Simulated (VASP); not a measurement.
# NaLi2 (Fd-3m) in VASP: notebook, part 2 of 2

VASP 6.6.1. The steps go on from the part before.

## (3) Relaxation of cell and atoms, PBE

The input, INCAR:

```
PREC     = Accurate       # precision mode
ENCUT    = 970            # plane-wave cutoff, eV
EDIFF    = 1E-7           # SCF threshold, eV
ISMEAR   = 0              # smearing method
SIGMA    = 0.1            # smearing width, eV
LREAL    = F              # projectors in reciprocal space
LASPH    = T              # aspherical terms in the spheres
NELM     = 120            # most SCF steps
ALGO     = Normal         # electronic algorithm
ISIF     = 3              # what is computed and relaxed
LWAVE    = F              # write WAVECAR
LCHARG   = F              # write CHGCAR
GGA      = PE             # functional
IBRION   = 2              # ionic algorithm
NSW      = 90             # ionic steps
EDIFFG   = -0.04          # ionic threshold
GGA_COMPAT= F            
NELMIN   = 4
```

The input, KPOINTS:

```
Automatic mesh
0
Gamma
  4 4 4
```

The input, POSCAR:

```
NaLi2
1.0
    0.0000000000      3.5659003462      3.5659003462
    3.5659003462      0.0000000000      3.5659003462
    3.5659003462      3.5659003462      0.0000000000
Na Li
2 4
Direct
    0.0000000000      0.0000000000      0.0000000000
    0.2500000000      0.2500000000      0.2500000000
    0.6250000000      0.6250000000      0.6250000000
    0.1250000000      0.6250000000      0.6250000000
    0.6250000000      0.6250000000      0.1250000000
    0.6250000000      0.1250000000      0.6250000000
```

Potentials or basis: VASP PAW PBE potentials, release 64 (Na_sv, Li_sv).

Run with:

```bash
$ cat potpaw_PBE.64/Na_sv/POTCAR potpaw_PBE.64/Li_sv/POTCAR > POTCAR
$ mpirun -np 1 vasp_std > vasp.out
```

OUTCAR:

```text
PREC = Accurate
   ENCUT = 970
   EDIFF = 1E-7
   ISMEAR = 0
   LREAL = F
   LASPH = T
   NELM = 120
   ISIF = 3
   GGA = PE
   IBRION = 2
   NSW = 90
   EDIFFG = -0.04
   NELMIN = 4

 ion  position               nearest neighbor table
   1  0.000  0.000  0.000-
   2  0.250  0.250  0.250-
   3  0.625  0.625  0.625-   4 2.52   5 2.52   6 2.52   5 2.52   6 2.52   4 2.52
   4  0.125  0.625  0.625-   3 2.52   5 2.52   6 2.52   3 2.52   5 2.52   6 2.52
   5  0.625  0.625  0.125-   3 2.52   3 2.52   4 2.52   6 2.52   6 2.52   4 2.52
   6  0.625  0.125  0.625-   3 2.52   5 2.52   3 2.52   4 2.52   5 2.52   4 2.52

  LATTYP: Found a face centered cubic cell.
 ALAT       =     7.1318006924

  Lattice vectors:

 A1 = (   0.0000000000,   3.5659003462,   3.5659003462)
 A2 = (   3.5659003462,   0.0000000000,   3.5659003462)
 A3 = (   3.5659003462,   3.5659003462,   0.0000000000)

Analysis of symmetry for initial positions (statically):
=====================================================================
 Subroutine PRICEL returns:
 Original cell was already a primitive cell.

 Routine SETGRP: Setting up the symmetry group for a
 face centered cubic supercell.

 Subroutine GETGRP returns: Found 48 space group operations
 (whereof 24 operations were pure point group operations)
 out of a pool of 48 trial point group operations.

The static configuration has the point symmetry T_d .
[... 137 lines left out ...]
 conjugate gradient relaxation of ions
 non-spin polarized calculation
 Gauss-broadening in eV      SIGMA  =   0.10
  energy-cutoff  :      970.00
  volume of cell :       90.69
 maximum number of plane-waves:      6231
 NGX is ok and might be reduce to    54
   NGX = 25   NGY = 25   NGZ = 25

--------------------------------------- Ionic step        1  -------------------------------------------

 number of electron      29.9999999 magnetization

 Free energy of the ion-electron system (eV)
  ---------------------------------------------------
  ext. energy  EPLUGINS =         0.00000000
  ---------------------------------------------------
  free energy    TOTEN  =        -7.78669465 eV

  energy without entropy =       -7.77046144  energy(sigma->0) =       -7.77857804

 E-fermi :   3.0523     XC(G=0):  -8.2922

 val. band max:        2.9927000244   @ k =   0.0000   0.0000   0.0000
 cond. band min:       3.1246926753   @ k =   0.5000   0.2500   0.0000
 fundamental gap:      0.1319926509
 Fermi energy:         3.0522767938

 k-point     1 :       0.0000    0.0000    0.0000
  band No.  band energies     occupation
      1     -49.5922      2.00000
      2     -49.5753      2.00000
      3     -43.4640      2.00000
      4     -43.3679      2.00000
      5     -43.3679      2.00000
      6     -43.3679      2.00000
[... 284 lines left out ...]
--------------------------------------- Ionic step        4  -------------------------------------------

 number of electron      30.0000010 magnetization

 Free energy of the ion-electron system (eV)
  ---------------------------------------------------
  ext. energy  EPLUGINS =         0.00000000
  ---------------------------------------------------
  free energy    TOTEN  =        -9.89508409 eV

  energy without entropy =       -9.87622000  energy(sigma->0) =       -9.88565205

 E-fermi :   0.9371     XC(G=0):  -6.8621

 val. band max:        0.7456840488   @ k =   0.5000   0.5000   0.0000
 cond. band min:       1.0081191603   @ k =   0.5000   0.2500   0.0000
 fundamental gap:      0.2624351116
 Fermi energy:         0.9370610452

 k-point     1 :       0.0000    0.0000    0.0000
  band No.  band energies     occupation
      1     -51.8606      2.00000
      2     -51.8589      2.00000
      3     -46.0393      2.00000
      4     -46.0237      2.00000
      5     -46.0237      2.00000
      6     -46.0237      2.00000
[... 198 lines left out ...]
  FREE ENERGIE OF THE ION-ELECTRON SYSTEM (eV)
  ---------------------------------------------------
  free  energy   TOTEN  =        -9.8950840938 eV

  energy  without entropy=       -9.8762199972  energy(sigma->0) =       -9.88565205

 reached required accuracy - stopping structural energy minimisation
```

Wall time 2.1 min (1 thread of Intel Xeon 6975P-C (Granite Rapids), shared host); peak memory 0.41 GiB.

What came out:

| Quantity | Value |
| --- | --- |
| Free energy | -9.8951 eV |
| Relaxed volume | 25.09 Å³/atom |
| Relaxed cell | a = 5.971 Å, b = 5.971 Å, c = 5.971 Å, α = 60.00°, β = 60.00°, γ = 60.00° |
| Space group after relaxing (to 0.1 Å) | Fd-3m (No. 227) |
| Energy gained by relaxing | 351.4 meV/atom |
| Ionic steps | 4 |
| Pressure after relaxing | -0.1 GPa |
| Band gap on the k mesh | zero (bands 15 and 16 overlap by 2.29 eV) |

Step by step:
```tsv
step	energy change (eV)	largest force (eV/Å)	pressure (GPa)	volume (Å³)
1	0.0000	0.0000	15.66	90.69
2	-1.3875	0.0000	6.88	111.50
3	-2.0626	0.0000	1.42	139.67
4	-2.1084	0.0000	-0.05	150.54
```

Final structure:
```
Na Li
1.0
     0.00000    4.22226    4.22226
     4.22226    0.00000    4.22226
     4.22226    4.22226    0.00000
Na Li
2 4
Cartesian
  0.0000 0.0000 0.0000
  2.1111 2.1111 2.1111
  5.2778 5.2778 5.2778
  5.2778 3.1667 3.1667
  3.1667 3.1667 5.2778
  3.1667 5.2778 3.1667
```

Levels at points of the mesh, in eV from the Fermi level:
```csv
k point,band 12,band 13,band 14,band 15,band 16,band 17
"(0.00, 0.00, 0.00)",-24.71,-3.75,0.14,0.83,0.83,0.83
"(0.50, 0.00, 0.00)",-24.71,-2.45,-2.34,0.21,0.84,0.84
"(0.50, 0.50, 0.00)",-24.71,-1.95,-1.95,-0.22,-0.22,-0.19
```

Caveat: the k points lie up to 0.32 Å⁻¹ apart in the final cell, too coarse for converged energies and pressures of a metal; the volume moved by over 15 % at a fixed basis, so the end points are rough.

## (4) Relaxation of cell and atoms, PBE

This run uses another cell than the first one, of 25.55 Å³/atom.

The input, INCAR:

```
  PREC = Accurate
  ENCUT = 600
  EDIFF = 1E-7
  ISMEAR = 0
  SIGMA = 0.1
  LREAL = False
  LASPH = True
  NELM = 100
  ALGO = Normal
  ISIF = 3
  LWAVE = False
  LCHARG = False
  GGA = PE
  IBRION = 2
  NSW = 100
  EDIFFG = -0.01
```

The input, KPOINTS:

```
Automatic mesh
0
Gamma
  8 8 8
```

The input, POSCAR:

```
NaLi2
1.0
    0.0000000000      4.2480999988      4.2480999988
    4.2480999988      0.0000000000      4.2480999988
    4.2480999988      4.2480999988      0.0000000000
Na Li
2 4
Direct
    0.5000000000      0.5000000000      0.5000000000
    0.7500000000      0.7500000000      0.7500000000
    0.1250000000      0.1250000000      0.1250000000
    0.6250000000      0.1250000000      0.1250000000
    0.1250000000      0.1250000000      0.6250000000
    0.1250000000      0.6250000000      0.1250000000
```

Potentials or basis: VASP PAW PBE potentials, release 64 (Na_pv, Li_sv).

Run with:

```bash
$ cat potpaw_PBE.64/Na_pv/POTCAR potpaw_PBE.64/Li_sv/POTCAR > POTCAR
$ mpirun -np 1 vasp_std > vasp.out
```

Wall time 3.1 min (1 thread of Intel Xeon Platinum 8375C at 2.90GHz (Ice Lake), shared host); peak memory 0.36 GiB.

It converged, with:

* Free energy: -10.0150 eV
* Relaxed volume: 26.12 Å³/atom
* Relaxed cell: a = 6.052 Å, b = 6.052 Å, c = 6.052 Å, α = 60.00°, β = 60.00°, γ = 60.00°
* Space group after relaxing (to 0.1 Å): Fd-3m (No. 227)
* Energy gained by relaxing: 0.6 meV/atom
* Ionic steps: 3
* Pressure after relaxing: 0.0 GPa
* Band gap on the k mesh: zero (bands 13 and 14 overlap by 2.25 eV)

Step by step:
| step | energy change (eV) | largest force (eV/Å) | pressure (GPa) | volume (Å³) |
| --- | --- | --- | --- | --- |
| 1 | 0.0000 | 0.0000 | 0.29 | 153.33 |
| 2 | -0.0016 | 0.0000 | 0.21 | 154.35 |
| 3 | -0.0035 | 0.0000 | 0.05 | 156.72 |

Final structure:
```yaml
crystal:
  lattice:
    - [0.00000, 4.27923, 4.27923]
    - [4.27923, 0.00000, 4.27923]
    - [4.27923, 4.27923, 0.00000]
  atoms:
    - { symbol: Na, position: [0.50000, 0.50000, 0.50000] }
    - { symbol: Na, position: [0.75000, 0.75000, 0.75000] }
    - { symbol: Li, position: [0.12500, 0.12500, 0.12500] }
    - { symbol: Li, position: [0.62500, 0.12500, 0.12500] }
    - { symbol: Li, position: [0.12500, 0.12500, 0.62500] }
    - { symbol: Li, position: [0.12500, 0.62500, 0.12500] }
```

Levels at points of the mesh, in eV from the Fermi level:
```
           k point  band 9  band 10  band 11  band 12  band 13  band 14  band 15  band 16  band 17
(0.00, 0.00, 0.00)  -24.53   -24.53    -3.48     0.33     1.02     1.02     1.02     2.72     2.72
(0.50, 0.00, 0.00)  -24.53   -24.53    -2.20    -2.11     0.39     1.03     1.03     1.51     1.51
(0.50, 0.50, 0.00)  -24.53   -24.53    -1.72    -1.72    -0.03    -0.03     0.01     0.01     4.72
```

Caveat: the cutoff is under 1.25 times the usual one of these potentials, so pressure, stress and relaxed cells hold a basis-set (Pulay) error.

## (5) The runs side by side

| potentials or basis | cell | k mesh | cutoff (eV) | mended | gap on the mesh (eV) | pressure (GPa) | relaxed volume (Å³/atom) |
| --- | --- | --- | --- | --- | --- | --- | --- |
| VASP PAW PBE potentials, release 64 (Na_sv, Li_sv) | relaxed from a = 5.043 Å, angles 60.0°, 6 atoms | 4 × 4 × 4 | 750 | - | none | 0.0 | 20.53 |
| VASP PAW PBE potentials, release 64 (Na_sv, Li_sv) | relaxed from a = 5.043 Å, angles 60.0°, 6 atoms | 4 × 4 × 4 | 970 | yes | none | -0.1 | 25.09 |
| VASP PAW PBE potentials, release 64 (Na_pv, Li_sv) | relaxed from a = 6.008 Å, angles 60.0°, 6 atoms | 8 × 8 × 8 | 600 | - | none | 0.0 | 26.12 |

Alike in all rows: task relaxation of cell and atoms; level PBE; no spin polarisation; smearing gaussian 0.1 eV.

Caveats: some runs use coarse meshes; the cutoff is under 1.25 times the usual one of these potentials, so pressure, stress and relaxed cells hold a basis-set (Pulay) error (at least some runs); the volume moved by over 15 % at a fixed basis, so the end points are rough (at least some runs).

Absolute energies hang on the potentials; compare differences alone.

The «fundamental gap» in VASP's log is the distance between the sampled levels on either side of the Fermi energy, which even a metal has on a finite mesh.

Checking the settings:

There is a fault in the input of one of the VASP runs behind these results (NaLi2, PBE, 4×4×4 mesh, Na_sv Li_sv; its input isn't in this part, but step 5 uses its results). ENCUT = 750 eV leaves little margin over the default cutoff (ENMAX) of the Na_sv potential. An incomplete basis shows most in the stress, where it acts as a false pressure (Pulay stress), and so also in a relaxed cell. The usual choice for stresses is about 1.3 times the largest ENMAX.

The run was repeated with this line in the INCAR, all else as before:

```
ENCUT = 840
```

|  | first run | second run |
| --- | --- | --- |
| relaxed volume per atom (Å³) | 20.53 | 22.62 |
| relaxed length of the first cell vector (Å) | 5.585 | 5.768 |

With the change the relaxed volume per atom grows by 2.09 Å³ (10 %). As far as this setting goes, the second run's values are the better ones. But the second run ends far from its input cell, whose plane waves it kept, so it should be relaxed again from there. The other settings and the input cell are as before, and weren't tested.

Both runs used VASP 6.6.1, the later one in a build with local bug fixes that don't change this comparison. The second took 80 s on one core of an Intel Xeon 6975P-C, on a shared host.
